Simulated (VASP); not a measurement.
# KI in VASP: vibrations by perturbation theory with PBE

Aim: the vibrations by perturbation theory of KI with PBE.

All numbers are computed with VASP 6.6.1; they aren't measurements. Logs are shortened: lines on timing, memory, paths and dates and some standing lists are left out, and cuts for length are marked.

### 1 The cell of the first run

The cell holds a sheet with vacuum, 2 atoms: a = 4.900 Å, b = 4.900 Å, c = 23.800 Å, α = 90.00°, β = 90.00°, γ = 90.01°.

### 2 Vibrations by perturbation theory, PBE

File INCAR:

```
SYSTEM = KI
PREC = Accurate ; ENCUT = 520
EDIFF = 1E-8 ; ISMEAR = 0
SIGMA = 0.01 ; LREAL = .FALSE.
LASPH = .TRUE. ; NELM = 100
ALGO = Normal ; ISIF = 2
LWAVE = .FALSE. ; LCHARG = .FALSE.
LDIPOL = .TRUE. ; IDIPOL = 3
DIPOL = 0.5 0.5 0.294 ; GGA = PE
IBRION = 8 ; NSW = 1
```

File KPOINTS:

```
regular mesh
0
G
  6 6 1
  0 0 0
```

File POSCAR:

```
KI
1.0
    4.8902226325      0.3102990086      0.0000000000
   -0.3114385447      4.8901501923      0.0000000000
    0.0000000000      0.0000000000     23.8000000000
K I
1 1
Direct
    0.0000000000      0.0000000000      0.2941176471
    0.5000000000      0.5000000000      0.2941176471
```

Potentials or basis: VASP PAW PBE potentials, release 64 (K_sv, I).

Started as:

```
> cat potpaw_PBE.64/K_sv/POTCAR potpaw_PBE.64/I/POTCAR > POTCAR
> mpirun -np 1 vasp_std > vasp.out
```

OUTCAR:

```text
SYSTEM = KI
   PREC = Accurate
   ENCUT = 520
   EDIFF = 1E-8
   ISMEAR = 0
   LREAL = .FALSE.
   LASPH = .TRUE.
   NELM = 100
   ISIF = 2
   GGA = PE
   IBRION = 8
   NSW = 1

 ion  position               nearest neighbor table
   1  0.000  0.000  0.294-   2 3.46   2 3.46   2 3.47   2 3.47
   2  0.500  0.500  0.294-   1 3.46   1 3.46   1 3.47   1 3.47

  LATTYP: Found a base centered orthorhombic cell.
 ALAT       =     6.9289202343
 B/A-ratio  =     1.0002330522
 C/A-ratio  =     3.4348786240

  Lattice vectors:

 A1 = (   4.8902226325,   0.3102990086,   0.0000000000)
 A2 = (  -0.3114385447,   4.8901501923,   0.0000000000)
 A3 = (   0.0000000000,   0.0000000000,  23.8000000000)

Analysis of symmetry for initial positions (statically):
=====================================================================
 Subroutine PRICEL returns:
 Original cell was already a primitive cell.

 Routine SETGRP: Setting up the symmetry group for a
 base centered orthorhombic supercell.

 Subroutine GETGRP returns: Found  8 space group operations
 (whereof  4 operations were pure point group operations)
 out of a pool of  8 trial point group operations.

The static configuration has the point symmetry C_2v.
 The point group associated with its full space group is D_2h.

Analysis of symmetry for dynamics (positions and initial velocities):
=====================================================================
 Subroutine PRICEL returns:
 Original cell was already a primitive cell.

 Routine SETGRP: Setting up the symmetry group for a
 base centered orthorhombic supercell.

 Subroutine GETGRP returns: Found  8 space group operations
 (whereof  4 operations were pure point group operations)
 out of a pool of  8 trial point group operations.

The dynamic configuration has the point symmetry C_2v.
 The point group associated with its full space group is D_2h.

 Subroutine INISYM returns: Found  8 space group operations
 (whereof  4 operations are pure point group operations),
 and found     1 'primitive' translations

----------------------------------------------------------------------------------------

                                     Primitive cell

  volume of cell :     571.4514

  direct lattice vectors                    reciprocal lattice vectors
     4.890222633  0.310299009  0.000000000     0.203666626  0.012970898  0.000000000
    -0.311438545  4.890150192  0.000000000    -0.012923438  0.203669643  0.000000000
     0.000000000  0.000000000 23.800000000     0.000000000  0.000000000  0.042016807

  length of vectors
     4.900057435  4.900057435 23.800000000     0.204079246  0.204079246  0.042016807

  position of ions in fractional coordinates (direct lattice)
     0.000000000  0.000000000  0.294117647
     0.500000000  0.500000000  0.294117647

  ion indices of the primitive-cell ions
   primitive index   ion index
                 1           1
                 2           2

----------------------------------------------------------------------------------------

 KPOINTS: regular mesh

Automatic generation of k-mesh.
 Grid dimensions read from file:
 generate k-points for:    6    6    1

 Generating k-lattice:

  Cartesian coordinates                     Fractional coordinates (reciprocal lattice)
     0.033944438  0.002161816  0.000000000     0.166666667  0.000000000  0.000000000
    -0.002153906  0.033944940  0.000000000     0.000000000  0.166666667  0.000000000
[... 85 lines left out ...]

--------------------------------------- Ionic step        1  -------------------------------------------

 number of electron      16.0000002 magnetization

 dipolmoment           0.000000      0.000000     -0.000000 electrons x Angstroem

 Free energy of the ion-electron system (eV)
  ---------------------------------------------------
  ext. energy  EPLUGINS =         0.00000000
  ---------------------------------------------------
  free energy    TOTEN  =        -5.29433079 eV

  energy without entropy =       -5.29433079  energy(sigma->0) =       -5.29433079

 E-fermi :  -4.7519     XC(G=0):  -1.4998

 val. band max:       -4.8088819677   @ k =   0.5000   0.5000   0.0000
 cond. band min:      -0.7966228653   @ k =   0.0000   0.0000   0.0000
 fundamental gap:      4.0122591024
 Fermi energy:        -4.7518817291

 k-point     1 :       0.0000    0.0000    0.0000
  band No.  band energies     occupation
      1     -33.7105      2.00000
      2     -17.2646      2.00000
      3     -17.1654      2.00000
      4     -17.1654      2.00000
      5     -15.0433      2.00000
      6      -5.0680      2.00000
      7      -4.8231      2.00000
      8      -4.8229      2.00000
      9      -0.7966      0.00000
     10       0.4621      0.00000
     11       0.6436      0.00000
     12       0.8133      0.00000
[... 168 lines left out ...]
      1     -33.7087      2.00000
      2     -17.2599      2.00000
      3     -17.1924      2.00000
      4     -17.1924      2.00000
      5     -14.9522      2.00000
      6      -5.4119      2.00000
      7      -5.4116      2.00000
      8      -4.8089      2.00000
      9       0.8379      0.00000
     10       1.1705      0.00000
     11       1.1710      0.00000
     12       2.7498      0.00000

------------------------ aborting loop because EDIFF is reached ----------------------------------------

 vacuum level on the upper side and lower side of the slab       (xc-potential included)        -0.033        -0.033

  FORCE on cell =-STRESS in cart. coord.  units (eV):
  Direction    XX          YY          ZZ          XY          YZ          ZX
  --------------------------------------------------------------------------------------
  -------------------------------------------------------------------------------------
  Total        0.0134171      0.0139178     -0.0072432      0.0019608      0.0000000      0.0000000
  in kB        0.0376176      0.0390212     -0.0203078      0.0054975      0.0000000      0.0000000
  external PRESSURE =       0.0187770 kB  Pullay stress =       0.0000000 kB

 VOLUME and BASIS-vectors are now :
 -----------------------------------------------------------------------------
  energy-cutoff  :      520.00
  volume of cell :      571.45
      direct lattice vectors                 reciprocal lattice vectors
     4.890222633  0.310299009  0.000000000     0.203666626  0.012970898  0.000000000
    -0.311438545  4.890150192  0.000000000    -0.012923438  0.203669643  0.000000000
     0.000000000  0.000000000 23.800000000     0.000000000  0.000000000  0.042016807

 POSITION                                       TOTAL-FORCE (eV/Angst)
 -----------------------------------------------------------------------------------
      0.00000      0.00000      7.00000         0.000000      0.000000     -0.000000
      2.28939      2.60022      7.00000        -0.000000      0.000000      0.000000
 -----------------------------------------------------------------------------------
    total drift:                               -0.000000     -0.000000      0.000008

  FREE ENERGIE OF THE ION-ELECTRON SYSTEM (eV)
  ---------------------------------------------------
  free  energy   TOTEN  =        -5.2943307890 eV

  energy  without entropy=       -5.2943307890  energy(sigma->0) =       -5.29433079

[... ionic steps 2 to 3 ...]

--------------------------------------- Ionic step        4  -------------------------------------------

------------------------ aborting loop because EDIFF is reached ----------------------------------------
[... 11 lines left out ...]
[... ionic steps 8 to 8 ...]

--------------------------------------- Ionic step        9  -------------------------------------------

 Free energy of the ion-electron system (eV)
  ---------------------------------------------------
  ---------------------------------------------------
  free energy    TOTEN  =        -0.09562901 eV

  energy without entropy =       -0.09562901

------------------------ aborting loop because EDIFF is reached ----------------------------------------

 INTERNAL STRAIN TENSOR  FOR ION    2  DIRECTION 3   (eV/Angst):
 -----------------------------------------------------------------------------
    -0.02755 -0.00006  0.00000
    -0.00006 -0.02757  0.00000
     0.00000  0.00000 -0.01265

 INTERNAL STRAIN TENSOR FOR ION    2 for displacements in x,y,z  (eV/Angst):
          X           Y           Z          XY          YZ          ZX
  --------------------------------------------------------------------------------
  x     0.00000     0.00000     0.00000     0.00000     0.00000     0.00000
  y     0.00000     0.00000     0.00000     0.00000     0.00000     0.00000
  z     0.00000    -0.00000     0.00000     0.00000     0.00000     0.00000

 SECOND DERIVATIVES (NOT SYMMETRIZED)
 ------------------------------------
               1X          1Y          1Z          2X          2Y          2Z
  1X    -1.415609   -0.002641    0.000000    1.415609    0.002641    0.000000
  1Y    -0.002641   -1.416283    0.000000    0.002641    1.416283    0.000000
  1Z     0.000000    0.000000   -0.306276    0.000000    0.000000    0.306276
  2X     1.393032    0.002676    0.000000   -1.393032   -0.002676    0.000000
  2Y     0.002676    1.393715    0.000000   -0.002676   -1.393715    0.000000
  2Z     0.000000    0.000000    0.423822    0.000000    0.000000   -0.423822

 Eigenvectors and eigenvalues of the dynamical matrix
 ----------------------------------------------------

   1 f  =    3.399477 THz    21.359544 2PiTHz  113.394347 cm-1    14.059101 meV
             X         Y         Z           dx          dy          dz
      0.000000  0.000000  7.000000     0.578866    0.657459    0.000000
      2.289392  2.600225  7.000000    -0.318748   -0.362025    0.000000
[... 21 lines left out ...]
   6 f/i=    0.123062 THz     0.773221 2PiTHz    4.104903 cm-1     0.508943 meV
             X         Y         Z           dx          dy          dz
      0.000000  0.000000  7.000000     0.000000    0.000000   -0.548733
      2.289392  2.600225  7.000000     0.000000    0.000000   -0.835998

--------------------------------------------------------------------------------------------------------

 ELASTIC MODULI CONTR FROM IONIC RELAXATION (kBar)
 Direction    XX          YY          ZZ          XY          YZ          ZX
 --------------------------------------------------------------------------------
 XX          -0.0000      0.0000      0.0000     -0.0000      0.0000      0.0000
 YY           0.0000     -0.0000      0.0000      0.0000      0.0000      0.0000
 ZZ           0.0000      0.0000      0.0000      0.0000      0.0000      0.0000
 XY          -0.0000      0.0000      0.0000     -0.0000      0.0000      0.0000
 YZ           0.0000      0.0000      0.0000      0.0000      0.0000      0.0000
 ZX           0.0000      0.0000      0.0000      0.0000      0.0000      0.0000
 --------------------------------------------------------------------------------

 vacuum level on the upper side and lower side of the slab         0.783         0.783
```

Wall time 18 min (1 thread of Intel Xeon 6975P-C (Granite Rapids), shared host); peak memory 1.1 GiB.

Results:

```yaml
Highest_phonon_frequency_at_Γ_LO-TO_splitting_left_out: 113 cm⁻¹
```

Phonon frequencies in cm⁻¹ (negative: imaginary):
| q point | frequencies |
| --- | --- |
| (0.000, 0.000, 0.000) | -4 0 0 55 113 113 |

Caveat: spin-orbit coupling is left out, which moves the levels of the heavy elements.

A closer look at the VASP input:

There is a fault in the input of the VASP run above. The input combines linear response with the dipole correction (LDIPOL). VASP 6.6.1 accepts that, but its response along the slab's normal is then wrong, which can show as a false mode. The response step should run without the correction, or use finite differences.

The run was repeated with LDIPOL, IDIPOL and DIPOL removed from the response step, and nothing else changed.

|  | first run | second run |
| --- | --- | --- |
| lowest mode of the calculated cell (cm⁻¹) | -4 | 0 |
| highest mode of the calculated cell (cm⁻¹) | 113 | 113 |

A negative frequency stands for an imaginary one. Here the changes are small in absolute terms, which could only be known by checking.

Both runs used VASP 6.6.1, the later one in a build with local bug fixes that don't change this comparison. The second took 26 min on one core of an Intel Xeon Platinum 8375C, on a shared host.
